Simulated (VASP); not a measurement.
# free-standing triangular V monolayer, spacing 3.002 A: fixed spin moments, part 3 of 3

What does it cost to change the moment of free-standing triangular V monolayer, spacing 3.002 A?

VASP 6.6.1, plane waves and PAW; the level of theory is named at each step.

Still holding for the runs below: The cell holds one magnetic atom, so no antiferromagnetic order fits into it.

So far. Step 6 (Fixed spin moment, fixed moment 2.57): Energy at zero smearing: -11.33260 eV.

## 7. Fixed spin moment, fixed moment 3.43

Level of this step: r2SCAN, spin-polarised, total moment fixed; plane waves and PAW (V_sv) (VASP).

File INCAR:

```
SYSTEM = V
PREC = Normal
ENCUT = 350
EDIFF = 1E-06
NELM = 150
ISMEAR = 1
SIGMA = 0.05
LREAL = .FALSE.
ALGO = Normal
METAGGA = R2SCAN
LASPH = .TRUE.
NBANDS = 13
ISPIN = 2
MAGMOM = 3.43
LMAXMIX = 4
LORBIT = 11
LWAVE = .FALSE.
LCHARG = .FALSE.
KPAR = 2
AMIX = 0.2
BMIX = 1E-04
AMIX_MAG = 0.8
BMIX_MAG = 1E-04
NUPDOWN = 3.43
```

File POSCAR:

```
V
1.0
    3.0020000000      0.0000000000      0.0000000000
   -1.5010000000      2.5998080000      0.0000000000
    0.0000000000      0.0000000000     14.0000000000
V
1
Direct
    0.0000000000      0.0000000000      0.5000000000
```

File KPOINTS:

```
Automatic mesh
0
Gamma
12 12 1
0 0 0
```

PAW data sets: V_sv (PBE family, release 64).

Run with:

```bash
$ mpirun -np 2 vasp_std
```

Log:

```text
[... set-up lines as in an earlier step ...]
 entering main loop
       N       E                     dE             d eps       ncg     rms          rms(c)
DAV:   1     0.504308782639E+02    0.50431E+02   -0.72130E+03  1345   0.557E+02
DAV:   2    -0.135189259320E+02   -0.63950E+02   -0.62210E+02  1098   0.211E+02
DAV:   3    -0.145606999849E+02   -0.10418E+01   -0.10041E+01  1186   0.296E+01
DAV:   4    -0.145699861814E+02   -0.92862E-02   -0.92728E-02  1083   0.286E+00
[...]
DAV:  18    -0.116712527631E+02    0.37941E-04   -0.58195E-06   998   0.269E-02    0.112E-03
DAV:  19    -0.116712178692E+02    0.34894E-04   -0.25112E-06   988   0.139E-02    0.670E-04
DAV:  20    -0.116712178074E+02    0.61804E-07   -0.39067E-07   798   0.760E-03
   1 F= -.11671218E+02 E0= -.11671158E+02  d E =-.178736E-03  mag=     3.4300
```

It took 35 s on 2 MPI ranks of Intel Xeon 6975P-C (Granite Rapids), shared host; peak memory 0.29 GiB; 68 s of CPU time.

Parts of OUTCAR (step 7):

```text
  Total       -2.0709790     -2.0709786     -0.0762129      0.0000000     -0.0000000      0.0000000
  in kB      -30.3673066    -30.3673004     -1.1175291      0.0000000     -0.0000000      0.0000000
  external PRESSURE =     -20.6173787 kB  Pullay stress =       0.0000000 kB

  FREE ENERGIE OF THE ION-ELECTRON SYSTEM (eV)
  ---------------------------------------------------
  free  energy   TOTEN  =       -11.6712178074 eV

  energy  without entropy=      -11.6710390717  energy(sigma->0) =      -11.67115823

 magnetization (x)
# of ion       s       p       d       tot
------------------------------------------
    1        0.042   0.053   2.563   2.658

[... 3 parts as in an earlier step ...]

[... 1 further part left out ...]
[key lines of the parts left out:]
E-fermi :  -2.1030
```

Spin moment in the PAW sphere by atom:

```
atom  spin moment in the PAW sphere (μB)
  V1                                2.66
```

Energy at zero smearing: -11.67116 eV.

## 8. Fixed spin moment, fixed moment 4.28

Changes to INCAR since step 7:

```diff
@@ -13,3 +13,3 @@
 ISPIN = 2
-MAGMOM = 3.43
+MAGMOM = 4.28
 LMAXMIX = 4
@@ -23,2 +23,2 @@
 BMIX_MAG = 1E-04
-NUPDOWN = 3.43
+NUPDOWN = 4.28
```

POSCAR is that of step 7.

KPOINTS is that of step 7.

Run with:

```bash
$ mpirun -np 2 vasp_std
```

Log:

```text
[... set-up lines as in an earlier step ...]
 entering main loop
       N       E                     dE             d eps       ncg     rms          rms(c)
DAV:   1     0.531641869169E+02    0.53164E+02   -0.72219E+03  1345   0.558E+02
DAV:   2    -0.125604349379E+02   -0.65725E+02   -0.64101E+02  1073   0.212E+02
DAV:   3    -0.136251634247E+02   -0.10647E+01   -0.10352E+01  1212   0.301E+01
DAV:   4    -0.136339952029E+02   -0.88318E-02   -0.88181E-02  1098   0.277E+00
[...]
DAV:   8    -0.116315747874E+02   -0.14128E-01   -0.41148E-02  1033   0.209E+00    0.904E-01
DAV:   9    -0.116660404459E+02   -0.34466E-01   -0.21848E-02  1058   0.121E+00    0.526E-01
DAV:  10    -0.116800191518E+02   -0.13979E-01   -0.46465E-02  1098   0.209E+00    0.643E-01
[... 130 further cycles ...]
DAV: 141    -0.116795293400E+02    0.85219E-04   -0.76889E-06   988   0.333E-02    0.462E-04
DAV: 142    -0.116796361408E+02   -0.10680E-03   -0.80780E-06   988   0.335E-02    0.484E-04
DAV: 143    -0.116795512632E+02    0.84878E-04   -0.75486E-06   988   0.332E-02    0.469E-04
DAV: 144    -0.116795785312E+02   -0.27268E-04   -0.69899E-06   988   0.287E-02    0.461E-04
[...]
DAV: 148    -0.116795972366E+02   -0.64852E-04   -0.76587E-06   988   0.321E-02    0.472E-04
DAV: 149    -0.116795378501E+02    0.59386E-04   -0.69870E-06   988   0.314E-02    0.470E-04
DAV: 150    -0.116796454614E+02   -0.10761E-03   -0.10128E-05   988   0.380E-02
 -----------------------------------------------------------------------------
|                                                                             |
|           W    W    AA    RRRRR   N    N  II  N    N   GGGG   !!!           |
|           W    W   A  A   R    R  NN   N  II  NN   N  G    G  !!!           |
|           W    W  A    A  R    R  N N  N  II  N N  N  G       !!!           |
|           W WW W  AAAAAA  RRRRR   N  N N  II  N  N N  G  GGG   !            |
|           WW  WW  A    A  R   R   N   NN  II  N   NN  G    G                |
|           W    W  A    A  R    R  N    N  II  N    N   GGGG   !!!           |
|                                                                             |
|     The electronic self-consistency was not achieved in the given           |
|     number of steps (NELM). The forces and other quantities evaluated       |
|     might not be reliable so examine the results carefully. If you find     |
|     spurious results, we suggest increasing NELM, if you were close to      |
|     convergence or switching to a different ALGO or adjusting the           |
|     density mixing parameters otherwise.                                    |
|                                                                             |
 -----------------------------------------------------------------------------

   1 F= -.11679645E+02 E0= -.11679463E+02  d E =-.546876E-03  mag=     4.2800
```

Run time: 2.4 min. Hardware: 2 MPI ranks; peak memory 0.3 GiB.

From OUTCAR (step 8):

```text
 spin component 1
 k-point     1 :       0.0000    0.0000    0.0000
  band No.  band energies     occupation
    ...
      5      -7.9791      1.00000
      6      -3.8641      1.00000
      7      -3.2114      1.00000
      8      -3.2112      1.00000
      9      -2.6032      1.00000
     10      -1.6369     -0.00000
     11      -1.6367     -0.00000
     12       1.7078      0.00000
     13       2.7234      0.00000

 k-point     2 :       0.0833    0.0000    0.0000
  band No.  band energies     occupation
    ...
      5      -7.7847      1.00000
      6      -3.8022      1.00000
      7      -3.3070      1.00000
      8      -3.1071      1.00000
      9      -2.7903      1.00000
     10      -1.6613     -0.00000
     11      -1.3546     -0.00000
     12       1.8525      0.00000
     13       2.8989      0.00000

  Total       -1.1960015     -1.1960013     -0.0759395      0.0000000     -0.0000000      0.0000000
  in kB      -17.5372835    -17.5372800     -1.1135207      0.0000000     -0.0000000      0.0000000
  external PRESSURE =     -12.0626947 kB  Pullay stress =       0.0000000 kB

  FREE ENERGIE OF THE ION-ELECTRON SYSTEM (eV)
  ---------------------------------------------------
  free  energy   TOTEN  =       -11.6796454614 eV

  energy  without entropy=      -11.6790985854  energy(sigma->0) =      -11.67946317

 magnetization (x)
# of ion       s       p       d       tot
------------------------------------------
    1        0.092   0.102   2.934   3.128

[... 9 parts as in an earlier step ...]

[... 16 further parts left out ...]
[key lines of the parts left out:]
E-fermi :  -2.7410
```

The electronic loop did not meet EDIFF within NELM cycles, so this run is left out of the comparison.

## 9. Fixed spin moment, fixed moment 5.14

Changes to INCAR since step 8:

```diff
@@ -13,3 +13,3 @@
 ISPIN = 2
-MAGMOM = 4.28
+MAGMOM = 5.14
 LMAXMIX = 4
@@ -23,2 +23,2 @@
 BMIX_MAG = 1E-04
-NUPDOWN = 4.28
+NUPDOWN = 5.14
```

POSCAR is that of step 8.

KPOINTS is that of step 8.

Run with:

```bash
$ mpirun -np 2 vasp_std
```

Log:

```text
[... set-up lines as in an earlier step ...]
 entering main loop
       N       E                     dE             d eps       ncg     rms          rms(c)
DAV:   1     0.588444448777E+02    0.58844E+02   -0.71282E+03  1345   0.562E+02
DAV:   2    -0.845414342042E+01   -0.67299E+02   -0.65899E+02  1078   0.213E+02
DAV:   3    -0.956588989280E+01   -0.11117E+01   -0.10848E+01  1215   0.306E+01
DAV:   4    -0.957453934783E+01   -0.86495E-02   -0.86399E-02  1073   0.272E+00
[...]
DAV:   8    -0.740674585347E+01    0.60618E-01   -0.71582E-02  1139   0.180E+00    0.111E+00
DAV:   9    -0.845257684963E+01   -0.10458E+01   -0.27049E-01  1063   0.400E+00    0.675E-01
DAV:  10    -0.875244591924E+01   -0.29987E+00   -0.30238E-01  1141   0.279E+00    0.144E-01
[... 130 further cycles ...]
DAV: 141    -0.876871026039E+01   -0.13779E-03   -0.89907E-05   988   0.959E-02    0.147E-03
DAV: 142    -0.876857221584E+01    0.13804E-03   -0.89237E-05   988   0.951E-02    0.142E-03
DAV: 143    -0.876870759278E+01   -0.13538E-03   -0.88208E-05   988   0.949E-02    0.145E-03
DAV: 144    -0.876857733050E+01    0.13026E-03   -0.87965E-05   988   0.939E-02    0.141E-03
[...]
DAV: 148    -0.876857208316E+01    0.13689E-03   -0.88842E-05   988   0.949E-02    0.142E-03
DAV: 149    -0.876871170183E+01   -0.13962E-03   -0.90127E-05   988   0.960E-02    0.147E-03
DAV: 150    -0.876857829246E+01    0.13341E-03   -0.89520E-05   988   0.947E-02
 [... a notice as in an earlier step ...]

   1 F= -.87685783E+01 E0= -.87681449E+01  d E =-.130004E-02  mag=     5.1400
```

Wall time 3.8 min (2 MPI ranks); peak memory 0.3 GiB.

OUTCAR, selected parts (step 9):

```text
 spin component 1
 k-point     1 :       0.0000    0.0000    0.0000
  band No.  band energies     occupation
    ...
      5      -8.1972      1.00000
      6      -3.3699      1.00000
      7      -2.7916      1.00000
      8      -2.7915      1.00000
      9      -2.6686      1.00000
     10      -1.3987     -0.00000
     11      -1.3985     -0.00000
     12       1.6715      0.00000
     13       2.6263      0.00000

 k-point     2 :       0.0833    0.0000    0.0000
  band No.  band energies     occupation
    ...
      5      -8.0013      1.00000
      6      -3.3002      1.00000
      7      -2.9021      1.00000
      8      -2.8030      1.00000
      9      -2.6810      1.00000
     10      -1.4247     -0.00003
     11      -1.1756     -0.00000
     12       1.8146      0.00000
     13       2.8044      0.00000

  Total       -0.4309062     -0.4309061     -0.0641291      0.0000000     -0.0000000      0.0000000
  in kB       -6.3184907     -6.3184894     -0.9403420      0.0000000     -0.0000000      0.0000000
  external PRESSURE =      -4.5257741 kB  Pullay stress =       0.0000000 kB

  FREE ENERGIE OF THE ION-ELECTRON SYSTEM (eV)
  ---------------------------------------------------
  free  energy   TOTEN  =        -8.7685782925 eV

  energy  without entropy=       -8.7672782481  energy(sigma->0) =       -8.76814494

 magnetization (x)
# of ion       s       p       d       tot
------------------------------------------
    1        0.169   0.194   3.227   3.590

[... 9 parts as in an earlier step ...]

[... 16 further parts left out ...]
[key lines of the parts left out:]
E-fermi : -37.4715
```

The electronic loop did not meet EDIFF within NELM cycles, so this run is left out of the comparison.

## 10. Fixed spin moment, fixed moment 5.99

Changes to INCAR since step 9:

```diff
@@ -13,3 +13,3 @@
 ISPIN = 2
-MAGMOM = 5.14
+MAGMOM = 5.99
 LMAXMIX = 4
@@ -23,2 +23,2 @@
 BMIX_MAG = 1E-04
-NUPDOWN = 5.14
+NUPDOWN = 5.99
```

POSCAR is that of step 9.

KPOINTS is that of step 9.

Run with:

```bash
$ mpirun -np 2 vasp_std
```

Log:

```text
[... set-up lines as in an earlier step ...]
 entering main loop
       N       E                     dE             d eps       ncg     rms          rms(c)
DAV:   1     0.729372901700E+02    0.72937E+02   -0.70961E+03  1345   0.564E+02
DAV:   2     0.646663150498E+01   -0.66471E+02   -0.64832E+02  1078   0.208E+02
DAV:   3     0.531274728969E+01   -0.11539E+01   -0.11403E+01  1233   0.306E+01
DAV:   4     0.530379102308E+01   -0.89563E-02   -0.89269E-02  1103   0.268E+00
[...]
DAV:  15     0.624379844782E+01   -0.11932E-02   -0.64128E-04  1013   0.146E-01    0.716E-03
DAV:  16     0.624377486059E+01   -0.23587E-04   -0.12418E-05  1028   0.383E-02    0.246E-03
DAV:  17     0.624377549992E+01    0.63933E-06   -0.53799E-06  1035   0.272E-02
   1 F= 0.62437755E+01 E0= 0.62459931E+01  d E =-.665274E-02  mag=     5.9900
```

The job ended after 30 s (2 MPI ranks; peak memory 0.29 GiB; 58 s of CPU time).

Parts of OUTCAR (step 10):

```text
  Total        0.2787505      0.2787504     -0.0920021     -0.0000000      0.0000000      0.0000000
  in kB        4.0873908      4.0873900     -1.3490516     -0.0000000      0.0000000      0.0000000
  external PRESSURE =       2.2752431 kB  Pullay stress =       0.0000000 kB

  FREE ENERGIE OF THE ION-ELECTRON SYSTEM (eV)
  ---------------------------------------------------
  free  energy   TOTEN  =         6.2437754999 eV

  energy  without entropy=        6.2504282365  energy(sigma->0) =        6.24599308

 magnetization (x)
# of ion       s       p       d       tot
------------------------------------------
    1        0.170   0.614   3.679   4.462

[... 3 parts as in an earlier step ...]

[... 1 further part left out ...]
[key lines of the parts left out:]
E-fermi : -36.1381
```

Spin moment in the PAW sphere by atom:

| atom | spin moment in the PAW sphere (μB) |
| --- | --- |
| V1 | 4.46 |

Energy at zero smearing: 6.24599 eV.

## 11. Summary

This step: fixed spin moments, r2SCAN; plane waves and PAW (VASP 6.6.1).

Derived from the runs above.

This step gave:

```yaml
free_moment: 3.996 μB
magnetic_energy: 1111 meV/magnetic atom
```

Energy above the free run against moment of the cell:

```
moment of the cell (μB)  energy above the free run (meV/magnetic atom)
                   0.00                                           1111
                   0.86                                           1018
                   1.71                                            767
                   2.57                                            378
                   3.43                                           39.7
                   5.99                                          17957
```

## 12. What came out

| Item | Value |
| --- | --- |
| free moment | 4.00 μB |

Left free, the cell holds 4.00 μB. Forcing 5.99 μB costs 17957 meV for each atom counted as magnetic, from the free run. So large a cost means that deeper shells were emptied, and says little of magnetism. The free state lies below the one held at no total moment, by the amount in the table.

## Going back to the run that failed

The single point in step 9 didn't reach self-consistency in the 150 steps that NELM allowed. Late in its longest cycle it stood at:

```text
DAV: 148    -0.876857208316E+01    0.13689E-03   -0.88842E-05   988   0.949E-02    0.142E-03
DAV: 149    -0.876871170183E+01   -0.13962E-03   -0.90127E-05   988   0.960E-02    0.147E-03
DAV: 150    -0.876857829246E+01    0.13341E-03   -0.89520E-05   988   0.947E-02
```

VASP says so:

```text
 -----------------------------------------------------------------------------
|                                                                             |
|           W    W    AA    RRRRR   N    N  II  N    N   GGGG   !!!           |
|           W    W   A  A   R    R  NN   N  II  NN   N  G    G  !!!           |
|           W    W  A    A  R    R  N N  N  II  N N  N  G       !!!           |
|           W WW W  AAAAAA  RRRRR   N  N N  II  N  N N  G  GGG   !            |
|           WW  WW  A    A  R   R   N   NN  II  N   NN  G    G                |
|           W    W  A    A  R    R  N    N  II  N    N   GGGG   !!!           |
|                                                                             |
|     The electronic self-consistency was not achieved in the given           |
|     number of steps (NELM). The forces and other quantities evaluated       |
|     might not be reliable so examine the results carefully. If you find     |
|     spurious results, we suggest increasing NELM, if you were close to      |
|     convergence or switching to a different ALGO or adjusting the           |
|     density mixing parameters otherwise.                                    |
|                                                                             |
 -----------------------------------------------------------------------------
```

The new tries, beside the failed run:

| run | outcome | wall time |
| --- | --- | --- |
| first run | not converged after 150 cycles | 3.8 min |
| the same settings | not converged after 150 cycles | 2.3 min |
| more electronic steps | not converged after 400 cycles | 6.6 min |
| gentler mixing of the density and more electronic steps | not converged after 400 cycles | 6.7 min |
| direct minimisation of the orbitals in place of density mixing and more electronic steps | converged after 28 cycles | 58 s |

The first run was on 2 MPI ranks of Intel Xeon 6975P-C (Granite Rapids), shared host. The new runs used another build of VASP 6.6.1, on 4 MPI ranks of AMD EPYC (Zen 4) in a virtual machine, shared host. The input that worked differs from the first in these lines:

```diff
-NELM = 150
+NELM = 400
-ALGO = Normal
+ALGO = All
-KPAR = 2
+KPAR = 4
+ISEARCH = 1
```

KPAR shares the k points among the ranks. Started by `mpirun -np 4 vasp_std`, it ends with:

```text
SDA:  28    -0.876862614140E+01   -0.33159E-07   -0.18569E-06   247   0.442E-06   0.504E-06
 gam= 0.000 g(H,U,f)=  0.415E-06 0.272E-07 0.166E-10 ort(H,U,f) = 0.476E-06 0.275E-07 0.169E-10
 gam= 0.000 trial= 0.598  step=  0.0164 mean=  0.5985
  continued last = 0.177  step=  0.0026 harm=  0.0034 4th-ord=  0.0026
  continued last = 0.079  step=  0.0020 harm=  0.0025 4th-ord=  0.0020
  continued last = 0.035  step=  0.0013 harm=  0.0017 4th-ord=  0.0013 spline=  0.0013
  continued last = 0.016  step=  0.0007 harm=  0.0010 4th-ord=  0.0007 spline=  0.0007
  continued last = 0.007  step=  0.0003 harm=  0.0005 4th-ord=  0.0003 spline=  0.0003
  continued last = 0.003  step=  0.0002 harm=  0.0003 4th-ord=  0.0002 spline=  0.0002
  continued last = 0.001  step=  0.0001 harm=  0.0001 4th-ord=  0.0001 spline=  0.0001
  continued last = 0.001  step=  0.0004 harm=  0.0004 4th-ord=  0.0004 spline=  0.0006
  steps along line     -0.59848E-04   0.59848E-04   0.59848E+00   0.17733E+00   0.78812E-01   0.35028E-01   0.15568E-01   0.69190E-02   0.30751E-02   0.13667E-02   0.60743E-03
  energies along line   0.26468E-10  -0.26468E-10   0.45765E-05   0.19475E-05   0.51636E-06   0.14050E-06   0.44844E-07   0.17455E-07   0.63951E-08   0.24243E-08  -0.82764E-10
 final diagonalization occupied
```

Among its results: energy -8.7682 eV; no gap; moment of the cell 5.140 μB. The atoms that started with a large moment end with +3.59 μB. A cycle that is hard to converge can have several self-consistent states close together, and this doesn't show that it found the lowest.

[Lines on the potential files, build, host, timing and source positions are cut from VASP's logs without a mark.]

[Logs are printed without paths, hosts, clocks, repeated set-up lines and the standing remarks that a program may print on its own settings, such as how far it seeks lower states.]

[Hosts, paths, dates, database ids (printed as entryN), source tags and the programs' standing remarks are cut or masked in the printed files.]

[In band tables of VASP the shares of atoms and orbitals are scaled to a sum of 1 inside the atoms' spheres.]

[Runs that stopped without an error message from VASP are left out.]
